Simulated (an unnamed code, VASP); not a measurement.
# SnSeS in two plane-wave programs, part 2 of 2

Wanted: the spread between two codes on one cell, functional and k mesh. The cell is taken from a series of runs on this material, whose earlier steps may have relaxed, scaled, displaced or heated it; both programs get it as it stands. Other levels of theory on this material are compared in a session of their own.

VASP 6.6.1 and the unnamed code.

So far: Set-up; VASP: zone-centre phonons, PBEsol.

## (3) the unnamed code: zone-centre phonons, PBEsol

Level of this step: the unnamed code beside VASP: Kohn-Sham DFT, plane waves, PBEsol (unnamed code).

The unnamed code runs on its PAW soft_1 files.

The same cell, functional and mesh now go to the unnamed code, which takes its cutoff from its data sets.

Contents of input.yaml:

```yaml
crystal:
  lattice:
    - [3.6127962504, 0.0, 0.0]
    - [-1.8063981252, 3.1287733315, 0.0]
    - [0.0, 0.0, 30.0]
  atoms:
    - { symbol: Sn, position: [0.0, 0.0, 0.333931016] }
    - { symbol: S, position: [0.3333333333, 0.6666666667, 0.383639855] }
    - { symbol: Se, position: [0.6666666667, 0.3333333333, 0.2790957959] }
  periodic: [true, true, false]
kpoints:
  mp_grid: { grid: [9, 9, 1] }
hamiltonian:
  xc: pbesol
  pseudopotentials: { kind: paw, paw: { folder: soft_1 }, xc_functional: pbe }
scf:
  occupations: { method: fixed }
output:
  eigenvalues: true
phonons:
  method: dfpt
```

On the command line:

```
$ dft run input.yaml --threads 8 --pin off --max-ram 16384MiB --backend cpu --events-out ev --progress --plain --runs-dir out
```

Numbers of over 12 decimals in the logs are rounded to 6 here.

Output:

```text
Engine: dft, aarch64-unknown-linux-gnu
Pseudopotentials: kind: paw
Pseudopotential: Sn, paw, valence charge 14, recommended cutoff 420 eV (normal), soft_1/Sn.paw
Pseudopotential: S, paw, valence charge 6, recommended cutoff 420 eV (normal), soft_1/S.paw
Pseudopotential: Se, paw, valence charge 16, recommended cutoff 420 eV (normal), soft_1/Se.paw
Functional definition: PBEsol
  exchange = pbesol_x
  correlation = pbesol_c
Crystal: 3 atoms, lattice volume = 339.109 Å³
Basis set: ecut = 420 eV, 6569 PW (Γ), exchange–correlation on 50×50×432 points (8 copies of the dense FFT grid, shifted against one another)
Bands: 22, of which v1, the nominal top of the filled ones, is band 18 counted from 1 (17 counted from 0)
Symmetry: 6 space group operations
k-points: 25 of 81 (irreducible under 2 space group operations, time reversal used)
Non-local potential: Sn, projectors of the file, l = 0: 2, l = 1: 2, l = 2: 2, l = 3: 1
Non-local potential: S, projectors of the file, l = 0: 2, l = 1: 2, l = 2: 1
Non-local potential: Se, projectors of the file, l = 0: 2, l = 1: 2, l = 2: 3, l = 3: 1
PAW form: soft (Blöchl's): semilocal exchange-correlation on the pseudo side does not see the compensation charge
PAW frozen core: Sn, regenerated for the run's functional, and the local potential with it (the file was generated under x = pbe(κ = 0.804, μ = 0.219515), c = pbe(β = 0.066725))
PAW frozen core: S, regenerated for the run's functional, and the local potential with it (the file was generated under x = pbe(κ = 0.804, μ = 0.219515), c = pbe(β = 0.066725))
PAW frozen core: Se, regenerated for the run's functional, and the local potential with it (the file was generated under x = pbe(κ = 0.804, μ = 0.219515), c = pbe(β = 0.066725))
PAW one-centre angular grid: Sn, 590 points (default); XC on 64 Gauss nodes
PAW one-centre angular grid: S, 110 points (default); XC on 64 Gauss nodes
PAW one-centre angular grid: Se, 590 points (default); XC on 64 Gauss nodes
Initial density: superposition of atomic densities (neutral atoms: chi_scale 0, normalization atom)
Initial wavefunctions: pseudopotential atomic-orbital guess
Functional: x = pbesol(κ = 0.804, μ = 0.123457), c = pbesol(β = 0.046)
SCF iter   1: F=—  HF=-12260.336721 eV  |F-HF|=—  |Δ(HF+E_count)|=         —  Δρ=1.56e-2  dr2=1.20e0  ethr=3.10e-3  ⟨swp⟩=8.1  Hψ=2987  notcnv=0  defer=46
preconditioner: auto → none  [insulator: Δε(μ)=1.063 eV  Ē_g=15.562 eV  n_scr=16 (ndim 8)  ℏωp=10.3 eV  f_vac=0.765  ε∞_Penn≈1.4]
SCF iter   2: F=—  HF=-12260.045433 eV  |F-HF|=—  |Δ(HF+E_count)|=   2.91e-1  Δρ=7.76e-3  dr2=6.01e-1  ethr=3.10e-3  ⟨swp⟩=4.9  Hψ=1457  notcnv=0  defer=47
SCF iter   3: F=—  HF=-12260.173009 eV  |F-HF|=—  |Δ(HF+E_count)|=   1.28e-1  Δρ=7.41e-3  dr2=2.01e0  ethr=1.67e-3  ⟨swp⟩=6.2  Hψ=1231  notcnv=0  defer=49  recentre
SCF iter   4: F=—  HF=-12259.967868 eV  |F-HF|=—  |Δ(HF+E_count)|=   2.05e-1  Δρ=3.77e-3  dr2=8.30e-2  ethr=1.67e-3  ⟨swp⟩=5.4  Hψ=1147  notcnv=0  defer=51
SCF iter   5: F=—  HF=-12259.960006 eV  |F-HF|=—  |Δ(HF+E_count)|=   7.86e-3  Δρ=1.72e-3  dr2=5.46e-3  ethr=2.31e-4  ⟨swp⟩=3.6  Hψ=821  notcnv=0  defer=50
SCF iter   6: F=—  HF=-12259.960058 eV  |F-HF|=—  |Δ(HF+E_count)|=   5.22e-5  Δρ=2.74e-4  dr2=4.40e-4  ethr=1.52e-5  ⟨swp⟩=5.0  Hψ=1356  notcnv=0  defer=50
SCF iter   7: F=—  HF=-12259.959939 eV  |F-HF|=—  |Δ(HF+E_count)|=   1.20e-4  Δρ=7.94e-5  dr2=5.81e-5  ethr=1.22e-6  ⟨swp⟩=2.9  Hψ=1115  notcnv=0  defer=50
SCF iter   8: F=—  HF=-12259.959934 eV  |F-HF|=—  |Δ(HF+E_count)|=   5.04e-6  Δρ=2.95e-5  dr2=6.01e-6  ethr=1.61e-7  ⟨swp⟩=3.3  Hψ=965  notcnv=0  defer=50
SCF iter   9: F=—  HF=-12259.959932 eV  |F-HF|=—  |Δ(HF+E_count)|=   1.74e-6  Δρ=8.08e-6  dr2=2.01e-7  ethr=1.67e-8  ⟨swp⟩=3.0  Hψ=1160  notcnv=0  defer=50
SCF iter  10: F=—  HF=-12259.959977 eV  |F-HF|=—  |Δ(HF+E_count)|=   4.45e-5  Δρ=2.50e-6  dr2=3.55e-8  ethr=5.59e-10  ⟨swp⟩=3.8  Hψ=1435  notcnv=0  defer=49
SCF iter  11: F=—  HF=-12259.959977 eV  |F-HF|=—  |Δ(HF+E_count)|=   1.68e-9  Δρ=4.67e-7  dr2=6.38e-10  ethr=9.85e-11  ⟨swp⟩=2.5  Hψ=935  notcnv=0  defer=49
SCF iter  12: F=—  HF=-12259.959977 eV  |F-HF|=—  |Δ(HF+E_count)|=  3.60e-10  Δρ=1.32e-7  dr2=1.54e-10  ethr=1.00e-12  ⟨swp⟩=26.4  Hψ=6466  notcnv=0
SCF iter  13: F=—  HF=-12259.959977 eV  |F-HF|=—  |Δ(HF+E_count)|=  6.91e-11  Δρ=7.77e-8  dr2=1.97e-10  ethr=1.00e-12  ⟨swp⟩=9.9  Hψ=3203  notcnv=0
SCF iter  14: F=-12259.959977 eV  HF=-12259.959977 eV  |F-HF|=1.60e-10  |Δ(HF+E_count)|=  7.64e-11  Δρ=2.85e-8  dr2=9.03e-12  ethr=1.00e-12  ⟨swp⟩=8.0  Hψ=3170  notcnv=0
SCF 1 converged in 14 iterations: F = -12259.959977 eV  dr2 = 9.03e-12
  greatest PAW one-centre occupation: 1.000 electrons in one spin orbital (limit 2), on the Se atom at site 2 (counted from 0), in its partial waves of l = 2
DFPT response loops at Γ: preconditioner auto → none (the input reference at scf.mixing.eps_inf says where Resta's filter doesn't serve); β = 0.50; Broyden in place of MSR1
SCF converged after 14 iterations
Free energy (F): -12259.959977 eV
Harris-Foulkes:  -12259.959977 eV  (|F-HF|=1.60e-10)
Internal energy: -12259.959977 eV  (E = F + TS)
E sigma→0 (E₀):  -12259.959977 eV
Fermi energy:    -5.763570 eV
--- Per-component energies (eV) ---
  E_band       = -978.533744
  E_kinetic    = 386.708063
  E_local      = -66596.527229  (includes V_loc(G=0)·N_el)
  E_nonlocal   = -170.759731
  E_hartree    = 33090.552280
  E_xc         = -297.181764
  E_vxc        = -253.310521  (∫ρ·V_xc dr)
  E_paw        = -6976.821355  (= ΣΔE_a)
  E_vpaw       = -525.748393  (= ΣTr[D̂ρ^β])
  E_aug_tail   = -0.000097  (compensation charges beyond the density's cutoff)
  E_ewald      = 28302.714616
  E_core_change = 1.355241  (= ΣΔE_core)
  E_smearing   = -0.000000  (= −TS)
  E_closure    = 0.000000  (closes the sum)
  Σ components = -12259.959977   (vs F -12259.959977, Δ=0.00e0)
--- Band table (eV; the first three rows and the last of 25) ---
  k-point 0: bands = [... 14 lower, -6.8107, -6.8107, -5.7636, -5.7636, -3.8877, -2.4107, -0.8964, -0.8964]
  k-point 1: bands = [... 14 lower, -7.5599, -7.0816, -6.6262, -5.8352, -3.3882, -1.7990 (-1.7990°), -1.1153, -0.5939]
  k-point 2: bands = [... 14 lower, -7.9644, -7.6395, -7.3007, -6.0365, -3.6187, -1.6852, -0.3706, -0.0845]
  k-point 24: bands = [... 14 lower, -9.6129, -8.4366, -7.5964, -6.7668, -3.7328, -1.2228, -0.4760, 0.4018]
  ° read free of the cell's end (the report's vacuum.weakly_bound_levels)
--- Phonons (Γ-DFPT): 6 representative perturbations + reference, on 25 of 81 k-points (Σ response iterations 29) ---
  k mesh reduced under 2 symmetry operations, with k and −k counted as one. Each operation leaves every solved perturbation unchanged. A smaller set is not used because it would not reduce the number of displacements times k-points to solve
  ASR residual: 1.952e-5 → 0.000e0 eV/Å²; symmetrization residual: 2.375e-5 eV/Å²
  ASR residual per site (eV/Å²): 1.09e-5 7.31e-6 1.95e-5
  Γ frequencies (cm⁻¹): 0.00 0.00 0.00 136.68 136.68 198.06 198.06 233.45 344.79
  non-analytic LO–TO correction: not included (Born effective charges unavailable; polar crystals: no LO–TO splitting at Γ)
```

The job ended after 23 s (8 threads of Arm Neoverse V2, shared host; peak memory 1.3 GiB).

## (4) Side by side

Known differences besides the potentials themselves: fixed occupations in the unnamed code, narrow Gaussian smearing in VASP; the unnamed code cuts the interaction across the vacuum, VASP repeats the sheet with a dipole correction (LDIPOL); the data sets hold 36 valence electrons in the unnamed code (on its PAW soft_1 files) and 26 in VASP; the cutoff is 420 eV in the unnamed code and 500 eV in VASP; the unnamed code makes its cores anew for this functional, VASP keeps those of its PBE data sets. Total energies have different zeros and are not compared.

Both answers:

```tsv
quantity	unnamed code	VASP	difference
frequency 1 of the sorted lists (cm⁻¹)	0.0	-46.3	+46.3
```

That frequency is where the two lists differ most. Here are all the zone-centre modes by rising frequency (cm⁻¹; imaginary ones negative). Three are rigid translations and should lie at zero:

```tsv
program	modes
unnamed code	0.0, 0.0, 0.0, 136.7, 136.7, 198.1, 198.1, 233.4, 344.8
VASP	-46.3, -0.3, -0.3, 136.9, 136.9, 196.6, 196.6, 229.4, 354.6
```

Not compared: the zone-centre modes one by one (VASP has an acoustic mode far from zero). Where the cell holds vacuum, a pressure given here is an average over it and none of the material.

## (5) What came out

| Item | Value |
| --- | --- |
| difference in frequency 1 of the sorted lists (zone-centre phonons, PBEsol) | 46 cm⁻¹ |

What this shows: The difference in frequency 1 of the sorted lists is 46 cm⁻¹ (zone-centre phonons, PBEsol). The data sets hold unlike numbers of valence electrons (36 in the unnamed code and 26 in VASP), so part of the differences may come from the potentials. What causes the difference of the zone-centre phonons, PBEsol pair stays open here. 6 further pairs of this series are not shown here. How closely two codes agree says nothing of how well the functional describes the real material.

## Rerun: the dipole correction in a response run

The run discussed here is shown in an earlier part, not in this one.

The input of VASP's phonon run of SnSeS at PBEsol with 113.04 Å³ of cell an atom combines linear response (IBRION = 8) with the dipole correction (LDIPOL). VASP doesn't warn of that, but in this version the combination can spoil the modes that move atoms along the normal. The modes show it: a free slab can be moved in any direction at no cost, so three of them must be zero, yet only two lie within 10 cm⁻¹ of zero.

The rerun leaves the dipole correction out. Changes to INCAR:

```diff
-LDIPOL = .TRUE.
-IDIPOL = 3
-DIPOL = 0.5 0.5 0.332
-LVHAR = .TRUE.
-KPAR = 2
+KPAR = 4
```

KPAR shares the k points among the ranks. Before and after:

| run | LDIPOL |
| --- | --- |
| first run | on |
| rerun | off |
| finite displacements | on |

The modes in cm⁻¹, with imaginary ones negative and each column sorted, so that a row need not be the same vibration throughout:

| no. | first run | rerun | finite displacements | unnamed code, unchanged |
| --- | --- | --- | --- | --- |
| 1 | -46.3 | -0.3 | -0.2 | 0.0 |
| 2 | -0.3 | -0.3 | -0.1 | 0.0 |
| 3 | -0.3 | -0.3 | -0.1 | 0.0 |
| 4 | 136.9 | 136.9 | 136.9 | 136.7 |
| 5 | 136.9 | 136.9 | 136.9 | 136.7 |
| 6 | 196.6 | 196.5 | 196.7 | 198.1 |
| 7 | 196.6 | 196.5 | 196.7 | 198.1 |
| 8 | 229.4 | 233.9 | 234.0 | 233.4 |
| 9 | 354.6 | 345.1 | 345.6 | 344.8 |

Finite displacements (IBRION = 6) are an independent check, and do work with the dipole correction. Row by row, the rerun and that check differ by at most 0.6 cm⁻¹. The first run was on 2 MPI ranks of Intel Xeon 6975P-C (Granite Rapids), shared host. The new runs used another build of VASP 6.6.1, on 4 MPI ranks of AMD EPYC (Zen 4) in a virtual machine, shared host.

Row by row, the first run and the rerun differ most at no. 1 (-46.3 against -0.3 cm⁻¹) and no. 9 (354.6 against 345.1 cm⁻¹). Row by row, the rerun and the unnamed code differ by at most 1.6 cm⁻¹. The new values replace the first ones. The other numbers above are still those of the first settings.

[Lines on the potential files, build, host, timing and source positions are cut from VASP's logs without a mark.]

[Logs are printed without paths, hosts, clocks, repeated set-up lines and the standing remarks that a program may print on its own settings, such as how far it seeks lower states.]

[Hosts, paths, dates, database ids (printed as entryN), source tags and the programs' standing remarks are cut or masked in the printed files.]

[VASP runs that did not converge can be left out without a line of their own.]
